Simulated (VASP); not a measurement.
# ZrS (Fm-3m) in VASP: phonons with r2SCAN

Aim: the phonons of ZrS with r2SCAN.

All numbers are computed with VASP 6.6.1; they aren't measurements. Logs are shortened: lines on timing, memory, paths and dates and some standing lists are left out, and cuts for length are marked.

## Step 1: The cell of the first run

It takes space group Fm-3m (No. 225, cubic). The conventional cell has a = 5.228 Å, b = 5.228 Å, c = 5.228 Å, α = 90.00°, β = 90.00°, γ = 90.00°. Zr (site symmetry m-3m) has 6 S at 2.61 Å within 3.4 Å. Within 3.4 Å of S (site symmetry m-3m) lie 6 Zr at 2.61 Å.

## Step 2: Phonons, r2SCAN

INCAR reads:

```
PREC = Accurate
ENCUT = 520
EDIFF = 1E-8
ISMEAR = -1
SIGMA = 0.15
LREAL = F
LASPH = T
NELM = 80
ALGO = Normal
ISIF = 2
LWAVE = F
LCHARG = F
METAGGA = R2SCAN
LMIXTAU = T
IBRION = 6
NFREE = 2
POTIM = 0.015
NSW = 1
```

KPOINTS reads:

```
regular mesh
0
Gamma
  14 14 14
```

POSCAR reads:

```
ZrS
1.0
    0.0000000000      2.6139146160      2.6139146160
    2.6139146160      0.0000000000      2.6139146160
    2.6139146160      2.6139146160      0.0000000000
Zr S
1 1
Direct
    0.0000000000      0.0000000000      0.0000000000
    0.5000000000      0.5000000000      0.5000000000
```

Potentials or basis: VASP PAW PBE potentials, release 64 (Zr_sv, S).

The run is started by

```
> cat potpaw_PBE.64/Zr_sv/POTCAR potpaw_PBE.64/S/POTCAR > POTCAR
> mpirun -np 1 vasp_std > vasp.out
```

OUTCAR:

```text
PREC = Accurate
   ENCUT = 520
   EDIFF = 1E-8
   ISMEAR = -1
   LREAL = F
   LASPH = T
   NELM = 80
   ISIF = 2
   METAGGA = R2SCAN
   IBRION = 6
   NFREE = 2
   POTIM = 0.015
   NSW = 1

 ion  position               nearest neighbor table
   1  0.000  0.000  0.000-   2 2.61   2 2.61   2 2.61   2 2.61   2 2.61   2 2.61
   2  0.500  0.500  0.500-   1 2.61   1 2.61   1 2.61   1 2.61   1 2.61   1 2.61

  LATTYP: Found a face centered cubic cell.
 ALAT       =     5.2278292320

  Lattice vectors:

 A1 = (   0.0000000000,   2.6139146160,   2.6139146160)
 A2 = (   2.6139146160,   0.0000000000,   2.6139146160)
 A3 = (   2.6139146160,   2.6139146160,   0.0000000000)

Analysis of symmetry for initial positions (statically):
=====================================================================
 Subroutine PRICEL returns:
 Original cell was already a primitive cell.

 Routine SETGRP: Setting up the symmetry group for a
 face centered cubic supercell.

 Subroutine GETGRP returns: Found 48 space group operations
 (whereof 48 operations were pure point group operations)
 out of a pool of 48 trial point group operations.

The static configuration has the point symmetry O_h .

Analysis of symmetry for dynamics (positions and initial velocities):
=====================================================================
 Subroutine PRICEL returns:
 Original cell was already a primitive cell.

 Routine SETGRP: Setting up the symmetry group for a
 face centered cubic supercell.

 Subroutine GETGRP returns: Found 48 space group operations
 (whereof 48 operations were pure point group operations)
 out of a pool of 48 trial point group operations.

The dynamic configuration has the point symmetry O_h .

 Subroutine INISYM returns: Found 48 space group operations
 (whereof 48 operations are pure point group operations),
 and found     1 'primitive' translations

----------------------------------------------------------------------------------------

                                     Primitive cell

  volume of cell :      35.7194

  direct lattice vectors                    reciprocal lattice vectors
     0.000000000  2.613914616  2.613914616    -0.191283983  0.191283983  0.191283983
     2.613914616  0.000000000  2.613914616     0.191283983 -0.191283983  0.191283983
     2.613914616  2.613914616  0.000000000     0.191283983  0.191283983 -0.191283983

  length of vectors
     3.696633501  3.696633501  3.696633501     0.331313578  0.331313578  0.331313578

  position of ions in fractional coordinates (direct lattice)
     0.000000000  0.000000000  0.000000000
     0.500000000  0.500000000  0.500000000

  ion indices of the primitive-cell ions
   primitive index   ion index
                 1           1
                 2           2

----------------------------------------------------------------------------------------

 KPOINTS: regular mesh

Automatic generation of k-mesh.
 Grid dimensions read from file:
 generate k-points for:   14   14   14

 Generating k-lattice:

  Cartesian coordinates                     Fractional coordinates (reciprocal lattice)
    -0.013663142  0.013663142  0.013663142     0.071428571  0.000000000  0.000000000
     0.013663142 -0.013663142  0.013663142     0.000000000  0.071428571  0.000000000
     0.013663142  0.013663142 -0.013663142     0.000000000  0.000000000  0.071428571

  Length of vectors
     0.023665256  0.023665256  0.023665256

  Shift w.r.t. Gamma in fractional coordinates (k-lattice)
     0.000000000  0.000000000  0.000000000

 Subroutine IBZKPT returns following result:
 ===========================================

 Found    104 irreducible k-points:

 Following reciprocal coordinates:
            Coordinates               Weight
  0.000000  0.000000  0.000000      1.000000
  0.071429  0.000000  0.000000      8.000000
  0.142857  0.000000  0.000000      8.000000
  0.214286  0.000000  0.000000      8.000000
  0.285714  0.000000  0.000000      8.000000
  0.357143  0.000000  0.000000      8.000000
[... 16 lines left out ...]
  0.214286  0.142857  0.000000     24.000000
  0.285714  0.142857  0.000000     24.000000
 [... further k-points ...]
   k-points           NKPTS =    104   k-points in BZ     NKDIM =    104   number of bands    NBANDS=     13
   number of dos      NEDOS =    301   number of ions     NIONS =      2
   total plane-waves  NPLWV =  21952
   dimension x,y,z NGX =    28 NGY =   28 NGZ =   28
   dimension x,y,z NGXF=    56 NGYF=   56 NGZF=   56
   ions per type =               1   1
   NGX,Y,Z   is equivalent  to a cutoff of  12.59, 12.59, 12.59 a.u.
   NGXF,Y,Z  is equivalent  to a cutoff of  25.18, 25.18, 25.18 a.u.
 SYSTEM =  unknown system
   PREC   = accura    normal or accurate (medium, high low for compatibility)
   ISTART =      0    job   : 0-new  1-cont  2-samecut
   ICHARG =      2    charge: 1-file 2-atom 10-const
   ISPIN  =      1    spin polarized calculation?
   LNONCOLLINEAR =      F non collinear calculations
   LSORBIT =      F    spin-orbit coupling
   LASPH  =      T    aspherical Exc in radial PAW
   ENCUT  =  520.0 eV  38.22 Ry    6.18 a.u.   6.87  6.87  6.87*2*pi/ulx,y,z
   NELM   =     80;   NELMIN=  2; NELMDL= -5     # of ELM steps
   EDIFF  = 0.1E-07   stopping-criterion for ELM
   LREAL  =      F    real-space projection
   EDIFFG = 0.1E-06   stopping-criterion for IOM
   NSW    =     61    number of steps for IOM
   IBRION =      6    ionic relax: 0-MD 1-quasi-New 2-CG
   NFREE  =      2    steps in history (QN), initial steepest desc. (CG)
   ISIF   =      2    stress and relaxation
   ISYM   =      2    0-nonsym 1-usesym 2-fastsym
   POTIM  = 0.0150    time-step for ionic-motion
   TEBEG  =    0.0;   TEEND  =   0.0 temperature during run
   PSTRESS=    0.0 pullay stress
   NELECT =      18.0000    total number of electrons
   NUPDOWN=      -1.0000    fix difference up-down
   EMIN   =  10.00;   EMAX   =-10.00  energy-range for DOS
   EFERMI =   0.00;   METHOD = LEGACY
   ISMEAR =    -1;   SIGMA  =   0.15  broadening in eV -4-tet -1-fermi 0-gaus
   EFERMI_NEDOS =   21; number of points for ismear=-14 and -15
   IALGO  =     38    algorithm
   IMIX   =      4    mixing-type and parameters
     AMIX     =   0.40;   BMIX     =  1.00
     AMIX_MAG =   1.60;   BMIX_MAG =  1.00
  volume/ion in A,a.u.               =      17.86       120.52
  Fermi-wavevector in a.u.,A,eV,Ry     =   1.302760  2.461859 23.091570  1.697182
  Thomas-Fermi vector in A             =   2.433806
   LORBIT       =      0    0 simple, 1 ext, 2 COOP (PROOUT), +10 PAW based schemes
   METAGGA = R2SCAN    functional components
   LHFCALC =     F    Hartree Fock is set to
   AEXX    =    0.0000 exact exchange contribution
   IVDW    =     0    specifies the selected vdW correction
   LEPSILON=     F    determine dielectric tensor
   LRPA    =     F    only Hartree local field effects (RPA)
 finite differences with symmetry
 non-spin polarized calculation
  energy-cutoff  :      520.00
  volume of cell :       35.72
 maximum number of plane-waves:       982
   NGX = 13   NGY = 13   NGZ = 13

--------------------------------------- Ionic step        1  -------------------------------------------

 number of electron      18.0000000 magnetization

 Free energy of the ion-electron system (eV)
  ---------------------------------------------------
  ext. energy  EPLUGINS =         0.00000000
  ---------------------------------------------------
  free energy    TOTEN  =       -33.93099300 eV

  energy without entropy =      -33.83479257  energy(sigma->0) =      -33.88289278

------------------------ aborting loop because EDIFF is reached ----------------------------------------

  FORCE on cell =-STRESS in cart. coord.  units (eV):
  Direction    XX          YY          ZZ          XY          YZ          ZX
  --------------------------------------------------------------------------------------
  -------------------------------------------------------------------------------------
  Total       -0.0022320     -0.0022320     -0.0022320      0.0000000     -0.0000000      0.0000000
  in kB       -0.1001161     -0.1001161     -0.1001161      0.0000000     -0.0000000      0.0000000
  external PRESSURE =      -0.1001161 kB  Pullay stress =       0.0000000 kB
[... 129 lines left out ...]
  energy  without entropy=      -33.8342231311  energy(sigma->0) =      -33.88231896

--------------------------------------- Ionic step        5  -------------------------------------------

 number of electron      17.9999999 magnetization

 Free energy of the ion-electron system (eV)
  ---------------------------------------------------
  ext. energy  EPLUGINS =         0.00000000
  ---------------------------------------------------
  free energy    TOTEN  =       -33.93041481 eV

  energy without entropy =      -33.83422307  energy(sigma->0) =      -33.88231894

 E-fermi :  11.0828     XC(G=0): -12.0309

 val. band max:       11.0743797853   @ k =   0.0714   0.0714   0.0000
 cond. band min:      11.0968090094   @ k =   0.0000  -0.2857   0.0714
 fundamental gap:      0.0224292241
 Fermi energy:        11.0828253699

 k-point     1 :       0.0000    0.0000    0.0000
  band No.  band energies     occupation
      1     -40.7426      2.00000
      2     -18.0254      2.00000
      3     -18.0252      2.00000
      4     -18.0252      2.00000
      5      -5.7637      2.00000
      6       7.1014      2.00000
      7       7.1020      2.00000
      8       7.1020      2.00000
      9       9.6480      1.99986
     10       9.6499      1.99986
     11       9.6499      1.99986
     12      10.3972      1.97951
     13      10.4005      1.97906
[... 353 lines left out ...]
 k-point    24 :       0.2857    0.1429    0.0000
  band No.  band energies     occupation
      1     -40.7253      2.00000
      2     -18.2100      2.00000
      3     -18.0667      2.00000
      4     -18.0602      2.00000
      5      -5.0021      2.00000
      6       4.1131      2.00000
      7       5.6430      2.00000
      8       5.8930      2.00000
      9       9.3441      1.99998
     10      11.3317      0.31982
     11      11.7680      0.02055
     12      12.3863      0.00034
     13      13.5482      0.00000

 [... further k-points ...]
[... 5 lines left out ...]
  --------------------------------------------------------------------------------------
  -------------------------------------------------------------------------------------
  Total        0.0088836     -0.0032098     -0.0032098      0.0000000      0.0000000      0.0000000
  in kB        0.3984678     -0.1439722     -0.1439722      0.0000000      0.0000000      0.0000000
  external PRESSURE =       0.0368411 kB  Pullay stress =       0.0000000 kB
[... 17 lines left out ...]
  FREE ENERGIE OF THE ION-ELECTRON SYSTEM (eV)
  ---------------------------------------------------
  free  energy   TOTEN  =       -33.9304148072 eV

  energy  without entropy=      -33.8342230745  energy(sigma->0) =      -33.88231894

 INTERNAL STRAIN TENSORS FROM DISPLACED ATOMS
 ============================================

 INTERNAL STRAIN TENSOR FOR ION    1 for displacements in x,y,z  (eV/Angst):
          X           Y           Z          XY          YZ          ZX
  --------------------------------------------------------------------------------
  x     0.00000     0.00000     0.00000     0.00000     0.00000     0.00000
  y     0.00000     0.00000     0.00000     0.00000     0.00000     0.00000
  z     0.00000     0.00000     0.00000     0.00000     0.00000     0.00000

 INTERNAL STRAIN TENSOR FOR ION    2 for displacements in x,y,z  (eV/Angst):
          X           Y           Z          XY          YZ          ZX
  --------------------------------------------------------------------------------
  x     0.00000     0.00000     0.00000     0.00000     0.00000     0.00000
  y     0.00000     0.00000     0.00000     0.00000     0.00000     0.00000
  z     0.00000     0.00000     0.00000     0.00000     0.00000     0.00000

 Eigenvectors and eigenvalues of the dynamical matrix
 ----------------------------------------------------

   1 f  =    7.300249 THz    45.868816 2PiTHz  243.510087 cm-1    30.191389 meV
             X         Y         Z           dx          dy          dz
      0.000000  0.000000  0.000000    -0.509714    0.000000    0.000000
      2.613915  2.613915  2.613915     0.860344   -0.000000    0.000000

   2 f  =    7.300249 THz    45.868816 2PiTHz  243.510087 cm-1    30.191389 meV
             X         Y         Z           dx          dy          dz
      0.000000  0.000000  0.000000     0.000000    0.000000   -0.509714
      2.613915  2.613915  2.613915     0.000000    0.000000    0.860344
[... 11 lines left out ...]
   5 f/i=    0.002307 THz     0.014494 2PiTHz    0.076947 cm-1     0.009540 meV
             X         Y         Z           dx          dy          dz
      0.000000  0.000000  0.000000     0.820806    0.024192    0.256678
      2.613915  2.613915  2.613915     0.486290    0.014332    0.152070

   6 f/i=    0.002307 THz     0.014494 2PiTHz    0.076947 cm-1     0.009540 meV
             X         Y         Z           dx          dy          dz
      0.000000  0.000000  0.000000     0.190334   -0.634618   -0.548839
      2.613915  2.613915  2.613915     0.112764   -0.375982   -0.325162

 ELASTIC MODULI CONTR FROM IONIC RELAXATION (kBar)
 Direction    XX          YY          ZZ          XY          YZ          ZX
 --------------------------------------------------------------------------------
 XX           0.0000      0.0000      0.0000      0.0000      0.0000      0.0000
 YY           0.0000      0.0000      0.0000      0.0000      0.0000      0.0000
 ZZ           0.0000      0.0000      0.0000      0.0000      0.0000      0.0000
 XY           0.0000      0.0000      0.0000      0.0000      0.0000      0.0000
 YZ           0.0000      0.0000      0.0000      0.0000      0.0000      0.0000
 ZX           0.0000      0.0000      0.0000      0.0000      0.0000      0.0000
 --------------------------------------------------------------------------------
```

It took 13 min on 1 thread of Intel Xeon 6975P-C (Granite Rapids), shared host; peak memory 0.32 GiB.

Results:

- Highest phonon frequency at Γ, LO-TO splitting left out: 244 cm⁻¹

Phonon frequencies in cm⁻¹ (negative: imaginary):
```
              q point        frequencies
(0.000, 0.000, 0.000)  0 0 0 244 244 244
```

Caveat: the PAW data sets were made with another functional, which shifts forces and pressure a little.

Checking the settings:

There is a warning in the output of the VASP run above:

```
Your highest band is occupied at some k-points! Unless you are
performing a calculation for an insulator or semiconductor, without
unoccupied bands, you have included TOO FEW BANDS!! Please increase
the parameter NBANDS in file INCAR to ensure that the highest band
is unoccupied at all k-points. It is always recommended to include
a few unoccupied bands to accelerate the convergence of
molecular-dynamics runs (even for insulators or semiconductors),
since the presence of unoccupied bands improves wavefunction
prediction and helps to suppress 'band-crossings'.
```

With 13 bands the highest one wasn't always empty. A run without an empty band can't tell whether further states should be occupied, and if they should, its results are off.

The run was repeated with this line in the INCAR, all else as before:

```
NBANDS = 19
```

The warning no longer appears.

|  | first run | second run |
| --- | --- | --- |
| lowest mode of the calculated cell (cm⁻¹) | 0 | 0 |
| highest mode of the calculated cell (cm⁻¹) | 244 | 244 |

Here the values hardly move, which could only be known by checking.

Both runs used VASP 6.6.1, the later one in a build with local bug fixes. The second took 15 min on one core of an Intel Xeon 6975P-C, on a shared host.
